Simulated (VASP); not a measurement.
Set up this calculation in VASP 6.6.1, as the native input.

- Task: single point
- Functional: RPBE
- Dispersion: D3(BJ)
- Potentials or basis: VASP PAW PBE potentials, release 64 (K_sv, Eu)
- Cutoff: 520 eV
- k mesh: 4 × 4 × 4
- Occupations: fermi-dirac, width 0.15 eV
- Spin: collinear spin, ferromagnetic start
- Starting moments: [0.0, 7.0, 7.0, 7.0] μB
- Dipole correction: no
- Further INCAR settings: ALGO = Normal; EDIFF = 1e-06; NBANDS = 42

The structure of KEu3 lies in POSCAR:

```
KEu3
1.0
    5.8850400000      0.0000000000      0.0000000000
    0.0000000000      5.8850400000      0.0000000000
    0.0000000000      0.0000000000      5.8850400000
K Eu
1 3
Direct
    0.0000000000      0.0000000000      0.0000000000
    0.0000000000      0.5000000000      0.5000000000
    0.5000000000      0.0000000000      0.5000000000
    0.5000000000      0.5000000000      0.0000000000
```

One way to write it, as run:

INCAR

```
  PREC = Accurate
  ENCUT = 520
  EDIFF = 1E-6
  ISMEAR = -1
  SIGMA = 0.15
  LREAL = False
  LASPH = True
  NELM = 150
  ALGO = Normal
  ISIF = 2
  LWAVE = False
  LCHARG = False
  ISPIN = 2
  MAGMOM = 0 7 7 7
  LORBIT = 11
  LMAXMIX = 6
  GGA = RP
  IVDW = 12
  NBANDS = 42
```

KPOINTS

```
regular mesh
0
Gamma
  4 4 4
```

Potentials or basis: VASP PAW PBE potentials, release 64 (K_sv, Eu).

Launch:

```bash
$ cat potpaw_PBE.64/K_sv/POTCAR potpaw_PBE.64/Eu/POTCAR > POTCAR
$ mpirun -np 1 vasp_std > vasp.out
```

It gave:

The pressure is -6.7 GPa, the net moment is 22.20 μB per cell and the site moments are K +0.01; Eu +6.70 μB. The valence electrons inside the program's atomic spheres are K 7.61; Eu 14.74 and the dispersion energy per atom is -1.160 eV.

Caveat: the highest band isn't always empty, so the run may have too few bands; the cell stands under tension; the dispersion term is far too large for a dense solid, which distorts pressure and volume; the PAW data sets were made with another functional, which shifts forces and pressure a little.

Run time: 22 min on 1 thread of Intel(R) Xeon(R) Platinum 8259CL CPU @ 2.50GHz (Skylake/Cascade Lake) (shared host), peak memory 0.49 GiB.

A closer look at the VASP input:

The output of the VASP run above holds a warning:

```
Your highest band is occupied at some k-points! Unless you are
performing a calculation for an insulator or semiconductor, without
unoccupied bands, you have included TOO FEW BANDS!! Please increase
the parameter NBANDS in file INCAR to ensure that the highest band
is unoccupied at all k-points. It is always recommended to include
a few unoccupied bands to accelerate the convergence of
molecular-dynamics runs (even for insulators or semiconductors),
since the presence of unoccupied bands improves wavefunction
prediction and helps to suppress 'band-crossings'.
```

With 42 bands the highest one wasn't always empty. A run without an empty band can't tell whether further states should be occupied, and if they should, its results are off.

The run was repeated with this line in the INCAR, and nothing else changed:

```
NBANDS = 59
```

The warning no longer appears.

|  | first run | second run |
| --- | --- | --- |
| energy per atom, σ → 0 (eV) | -9.6443 | -9.6411 |
| pressure (GPa) | -6.72 | -6.85 |
| size of the cell's net moment (μB) | 22.20 | 22.82 |

With the change the net moment rises by 0.62 μB and the energy per atom rises by 0.0032 eV. As far as this setting goes, the second run's values are the better ones. The other settings and the input cell are as before, and weren't tested.

Both runs used VASP 6.6.1, the later one in a build with local bug fixes that don't change this comparison. The second took 5.3 min on one core of an Intel Xeon 6975P-C, on a shared host.
